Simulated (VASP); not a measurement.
# MgZn4O (P-6m2) in VASP: notebook, part 3 of 3

VASP 6.6.1. The steps go on from the part before.

## (4) Relaxation of cell and atoms, PBE

This run uses another cell than the first one, of 13.81 Å³/atom, 0.926 times its volume.

File INCAR:

```
PREC     = Accurate       # precision mode
ENCUT    = 600            # plane-wave cutoff, eV
EDIFF    = 1E-6           # SCF threshold, eV
ISMEAR   = 0              # smearing method
SIGMA    = 0.2            # smearing width, eV
LREAL    = False          # projectors in reciprocal space
LASPH    = True           # aspherical terms in the spheres
NELM     = 100            # most SCF steps
ALGO     = Normal         # electronic algorithm
ISIF     = 3              # what is computed and relaxed
LWAVE    = False          # write WAVECAR
LCHARG   = False          # write CHGCAR
GGA      = PE             # functional
IBRION   = 2              # ionic algorithm
NSW      = 36             # ionic steps
EDIFFG   = -0.08          # ionic threshold
```

File KPOINTS:

```
Automatic mesh
0
Gamma
  4 4 4
```

File POSCAR:

```
MgZn4O
1.0
    4.8865425300      0.0000000000      0.0000000000
   -2.4432712600      4.2318699700      0.0000000000
    0.0000000000      0.0000000000      4.0072533100
Mg Zn O
1 4 1
Direct
    0.0000000000      0.0000000000      0.0000000000
    0.6666666700      0.3333333300      0.0000000000
    0.4989508400      0.9979016800      0.5000000000
    0.0020983200      0.5010491600      0.5000000000
    0.4989508400      0.5010491600      0.5000000000
    0.3333333300      0.6666666700      0.0000000000
```

Potentials or basis: VASP PAW PBE potentials, release 64 (Mg, Zn, O).

Launch:

```console
> cat potpaw_PBE.64/Mg/POTCAR potpaw_PBE.64/Zn/POTCAR potpaw_PBE.64/O/POTCAR > POTCAR
> mpirun -np 1 vasp_std > vasp.out
```

OUTCAR:

```text
PREC = Accurate
   ENCUT = 600
   EDIFF = 1E-6
   ISMEAR = 0
   LREAL = False
   LASPH = True
   NELM = 100
   ISIF = 3
   GGA = PE
   IBRION = 2
   NSW = 36
   EDIFFG = -0.08

 ion  position               nearest neighbor table
   1  0.000  0.000  0.000-   2 2.82   2 2.82   2 2.82   4 3.16   4 3.16   4 3.16   4 3.16   3 3.16
                             3 3.16   3 3.16   3 3.16   5 3.16   5 3.16   5 3.16   5 3.16
   2  0.667  0.333  0.000-   3 2.46   3 2.46   4 2.46   4 2.46   5 2.46   5 2.46   1 2.82   1 2.82
                             1 2.82
   3  0.499  0.998  0.500-   5 2.43   4 2.43   6 2.45   6 2.45   2 2.46   2 2.46   5 2.46   4 2.46
                             1 3.16   1 3.16   1 3.16   1 3.16
   4  0.002  0.501  0.500-   5 2.43   3 2.43   6 2.45   6 2.45   2 2.46   2 2.46   5 2.46   3 2.46
                             1 3.16   1 3.16   1 3.16   1 3.16
   5  0.499  0.501  0.500-   3 2.43   4 2.43   6 2.45   6 2.45   2 2.46   2 2.46   3 2.46   4 2.46
                             1 3.16   1 3.16   1 3.16   1 3.16
   6  0.333  0.667  0.000-   3 2.45   3 2.45   4 2.45   4 2.45   5 2.45   5 2.45

  LATTYP: Found a hexagonal cell.
 ALAT       =     4.8865425300
 C/A-ratio  =     0.8200590265

  Lattice vectors:

 A1 = (   4.8865425300,   0.0000000000,   0.0000000000)
[... 162 lines left out ...]
   NGX = 19   NGY = 19   NGZ = 17

--------------------------------------- Ionic step        1  -------------------------------------------

 number of electron      56.0000032 magnetization

 Free energy of the ion-electron system (eV)
  ---------------------------------------------------
  ext. energy  EPLUGINS =         0.00000000
  ---------------------------------------------------
  free energy    TOTEN  =       -10.57668339 eV

  energy without entropy =      -10.53569790  energy(sigma->0) =      -10.55619065

------------------------ aborting loop because EDIFF is reached ----------------------------------------

  FORCE on cell =-STRESS in cart. coord.  units (eV):
  Direction    XX          YY          ZZ          XY          YZ          ZX
  --------------------------------------------------------------------------------------
  -------------------------------------------------------------------------------------
  Total        7.6887158      7.6887159      2.8498839      0.0000000     -0.0000000     -0.0000000
  in kB      148.6563958    148.6563959     55.1006802      0.0000002     -0.0000000     -0.0000000
  external PRESSURE =     117.4711573 kB  Pullay stress =       0.0000000 kB
[... 267 lines left out ...]
--------------------------------------- Ionic step        8  -------------------------------------------

 number of electron      55.9999989 magnetization

 Free energy of the ion-electron system (eV)
  ---------------------------------------------------
  ext. energy  EPLUGINS =         0.00000000
  ---------------------------------------------------
  free energy    TOTEN  =       -11.18549334 eV

  energy without entropy =      -11.15930787  energy(sigma->0) =      -11.17240060

 E-fermi :   2.5305     XC(G=0): -10.5526

 val. band max:        2.4232241034   @ k =   0.5000   0.0000   0.2500
 cond. band min:       2.6286557669   @ k =   0.0000   0.0000   0.2500
 fundamental gap:      0.2054316635
 Fermi energy:         2.5304556867

 k-point     1 :       0.0000    0.0000    0.0000
  band No.  band energies     occupation
      1     -15.1641      2.00000
      2      -6.3729      2.00000
      3      -5.3317      2.00000
      4      -5.3317      2.00000
      5      -5.3248      2.00000
      6      -5.2163      2.00000
[... 454 lines left out ...]
  FREE ENERGIE OF THE ION-ELECTRON SYSTEM (eV)
  ---------------------------------------------------
  free  energy   TOTEN  =       -11.1854933377 eV

  energy  without entropy=      -11.1593078682  energy(sigma->0) =      -11.17240060

 reached required accuracy - stopping structural energy minimisation
```

OSZICAR:

```text
N       E                     dE             d eps       ncg     rms          rms(c)
DAV:   1     0.433436232113E+03    0.43344E+03   -0.30431E+04   800   0.270E+03
DAV:   2     0.359214250724E+02   -0.39751E+03   -0.39069E+03   808   0.509E+02
DAV:   3    -0.119762147124E+02   -0.47898E+02   -0.46718E+02   930   0.159E+02
[... 86 lines left out ...]
DAV:   5    -0.111854663851E+02    0.15076E-02   -0.20014E-03  1041   0.616E-01    0.400E-02
DAV:   6    -0.111854876827E+02   -0.21298E-04   -0.58497E-04   915   0.298E-01    0.219E-02
DAV:   7    -0.111854922957E+02   -0.46130E-05   -0.86946E-05   890   0.731E-02    0.803E-03
DAV:   8    -0.111854925363E+02   -0.24062E-06   -0.10093E-05   857   0.575E-02    0.710E-03
DAV:   9    -0.111854933377E+02   -0.80137E-06   -0.20814E-06   495   0.256E-02
   8 F= -.11185493E+02 E0= -.11172401E+02  d E =-.560252E-02
```

Run time: 4.2 min. Hardware: 1 thread of AMD EPYC 9R45 (Zen 5), shared host; peak memory 0.2 GiB.

Results:

- Free energy: -11.1855 eV
- Relaxed volume: 15.83 Å³/atom
- Relaxed cell: a = 5.367 Å, b = 5.367 Å, c = 3.807 Å, α = 90.00°, β = 90.00°, γ = 120.00°
- Space group after relaxing (to 0.05 Å): P-6m2 (No. 187)
- Energy gained by relaxing: 101.5 meV/atom
- Ionic steps: 8
- Pressure after relaxing: -0.1 GPa
- Largest force after relaxing: 0.027 eV/Å
- Band gap on the k mesh: zero (band 28 reaches 3.42 eV, above the bottom of band 29 at 2.11 eV)

Forces on the atoms (eV/Å):
```
Mg   0.000  0.000  0.000
Zn   0.000  0.000  0.000
Zn   0.000 -0.027  0.000
Zn   0.023  0.013  0.000
Zn  -0.023  0.013  0.000
O    0.000  0.000  0.000
```

The path:
```csv
step,energy change (eV),largest force (eV/Å),pressure (GPa),volume (Å³)
1,0.0000,0.3679,11.75,82.87
2,-0.4622,0.0051,-1.25,95.57
3,-0.4624,0.0078,-1.13,95.38
4,-0.5386,0.0519,-0.76,94.98
5,-0.5977,0.1418,0.11,94.31
6,-0.6031,0.1910,0.62,93.96
7,-0.6032,0.1863,0.57,94.00
8,-0.6088,0.0266,-0.08,94.97
```

Final structure:
```
Mg Zn O
1.0
     5.36727    0.00000    0.00000
    -2.68363    4.64819    0.00000
     0.00000    0.00000    3.80674
Mg Zn O
1 4 1
Cartesian
  0.0000 0.0000 0.0000
  2.6836 1.5494 0.0000
  0.0000 4.6006 1.9034
  -1.3006 2.3479 1.9034
  1.3006 2.3479 1.9034
  0.0000 3.0988 0.0000
```

Levels at points of the mesh, in eV from the Fermi level:
```csv
k point,band 26,band 27,band 28,band 29,band 30,band 31
"(0.00, 0.00, 0.00)",-1.57,-1.57,-1.46,1.10,1.93,1.93
"(0.50, 0.00, 0.00)",-2.46,-1.28,-0.54,2.33,3.38,4.00
"(0.00, 0.00, 0.50)",-3.34,0.89,0.89,1.27,1.27,1.45
"(0.50, 0.00, 0.50)",-1.97,-1.64,-0.55,-0.42,1.57,1.86
```

Caveat: the k points lie up to 0.41 Å⁻¹ apart in the final cell; the relaxation stopped at a loose force limit of 0.08 eV/Å, so its end isn't a converged minimum.

## (5) Overview

```csv
task,potentials or basis,cell,second run,gap on the mesh (eV),pressure (GPa),largest force (eV/Å)
relaxation of cell and atoms,"VASP PAW PBE potentials, release 64 (Mg, Zn, O)","relaxed from a = 5.125, b = 5.125, c = 3.932 Å, angles 90.0, 90.0, 120.0°, 6 atoms",-,none,-0.6,0.06
single point,"VASP PAW PBE potentials, release 64 (Mg_sv, Zn, O)","a = 5.308, b = 5.308, c = 3.851 Å, angles 90.0, 90.0, 120.0°, 6 atoms",valence_matched,none,0.3,0.04
relaxation of cell and atoms,"VASP PAW PBE potentials, release 64 (Mg, Zn, O)","relaxed from a = 4.887, b = 4.887, c = 4.007 Å, angles 90.0, 90.0, 120.0°, 6 atoms",-,none,-0.1,0.03
```

Alike in all rows: level PBE; no spin polarisation; k mesh 4 × 4 × 4; cutoff (eV) 600; smearing gaussian 0.2 eV.

Caveats: all runs use coarse meshes; the relaxation stopped at a loose force limit of 0.08 eV/Å, so its end isn't a converged minimum (some runs); the cutoff is under 1.25 times the usual one of these potentials, so pressure, stress and relaxed cells hold a basis-set (Pulay) error (some runs).

Total energies depend on the potentials used, so only differences within one code and one set of settings carry meaning.

The «fundamental gap» in VASP's log is the distance between the sampled levels on either side of the Fermi energy, which even a metal has on a finite mesh.

Refining the calculation:

A setting needs another look in one of the VASP runs behind these results (MgZn4O, PBE, 4×4×4 mesh, Mg_sv; its input isn't in this part, but step 5 uses its results). ENCUT = 600 eV leaves little margin over the default cutoff (ENMAX) of the Mg_sv potential. An incomplete basis shows most in the stress, where it acts as a false pressure (Pulay stress), and so also in a relaxed cell. The usual choice for stresses is about 1.3 times the largest ENMAX.

So the calculation was run again with this line in the INCAR, all else as before:

```
ENCUT = 650
```

|  | first run | second run |
| --- | --- | --- |
| pressure (GPa) | 0.32 | 0.27 |
| largest force on an atom, counting any that are held fixed (eV/Å) | 0.041 | 0.040 |

Here the changes are small in absolute terms, which could only be known by checking.

Both runs used VASP 6.6.1, the later one in a build with local bug fixes that don't change this comparison. The second took 56 s on one core of an Intel Xeon 6975P-C, on a shared host.
